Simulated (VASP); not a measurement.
Crystal: TePt3W.

```
Te Pt W
1.0
     4.49003    0.00000    0.00000
     0.00000    4.49003    0.00000
     0.00000    0.00000    4.49003
Te Pt W
1 3 1
Direct
  0.00000 0.00000 0.00000
  0.00000 0.50000 0.50000
  0.50000 0.00000 0.50000
  0.50000 0.50000 0.00000
  0.50000 0.50000 0.50000
```

| Item | Value |
| --- | --- |
| Program | VASP 6.6.1 |
| Task | relaxation of cell and atoms |
| Functional | PBE |
| Potentials or basis | VASP PAW PBE potentials, release 64 (Te, Pt, W_sv) |
| Cutoff | 600 eV |
| k mesh | 4 × 4 × 4 |
| Occupations | gaussian, width 0.1 eV |
| Spin | no spin polarisation |

At the start: pressure 54.6 GPa; volume 18.10 Å³/atom.

How do energy, volume and symmetry change on relaxing?

Over 5 steps the energy falls by 676.6 meV/atom and the volume is 23.17 Å³/atom (+28.0 %); space group Pm-3m (No. 221, to 0.05 Å).

Step by step:
```
step  energy change (eV)  largest force (eV/Å)  pressure (GPa)  volume (Å³)
   1              0.0000                0.0000           54.61        90.52
   2              3.8456                0.0000          -16.13       197.82
   3             -3.2909                0.0000           -5.02       121.50
   4             -3.3716                0.0000           -1.87       117.79
   5             -3.3829                0.0000            0.07       115.83
```

Final structure:
```
CELL_PARAMETERS angstrom
4.87458 0.00000 0.00000
0.00000 4.87458 0.00000
0.00000 0.00000 4.87458
ATOMIC_POSITIONS crystal
Te 0.00000 0.00000 0.00000
Pt 0.00000 0.50000 0.50000
Pt 0.50000 0.00000 0.50000
Pt 0.50000 0.50000 0.00000
W 0.50000 0.50000 0.50000
```

Caveat: the volume moved by over 15 % at a fixed basis, so the end points are rough.

Timing: the PBE cell relaxation behind this (5 atoms in its input) took 2.9 min on one MPI rank of AMD EPYC 7R43 (Zen 3). Command: `mpirun -np 1 vasp_std > vasp.out`. The host was shared with other jobs, which can slow a run.

A closer look at the VASP input:

There is a warning in the output of the VASP run above:

```
Your highest band is occupied at some k-points! Unless you are
performing a calculation for an insulator or semiconductor, without
unoccupied bands, you have included TOO FEW BANDS!! Please increase
the parameter NBANDS in file INCAR to ensure that the highest band
is unoccupied at all k-points. It is always recommended to include
a few unoccupied bands to accelerate the convergence of
molecular-dynamics runs (even for insulators or semiconductors),
since the presence of unoccupied bands improves wavefunction
prediction and helps to suppress 'band-crossings'.
```

With 30 bands the highest one wasn't always empty. A run without an empty band can't tell whether further states should be occupied, and if they should, its results are off.

So the calculation was run again with this line in the INCAR, all else as before:

```
NBANDS = 42
```

The warning no longer appears.

|  | first run | second run |
| --- | --- | --- |
| energy per atom, σ → 0 (eV) | -5.8292 | -5.8320 |
| relaxed volume per atom (Å³) | 23.17 | 23.16 |
| relaxed length of the first cell vector (Å) | 4.875 | 4.874 |

With the change the energy per atom falls by 0.0028 eV. As far as this setting goes, the second run's values are the better ones. But the second run ends far from its input cell, whose plane waves it kept, so it should be relaxed again from there. The other settings and the input cell are as before, and weren't tested.

Both runs used VASP 6.6.1, the later one in a build with local bug fixes that don't change this comparison. The second took 214 s on one core of an Intel Xeon Platinum 8375C, on a shared host.
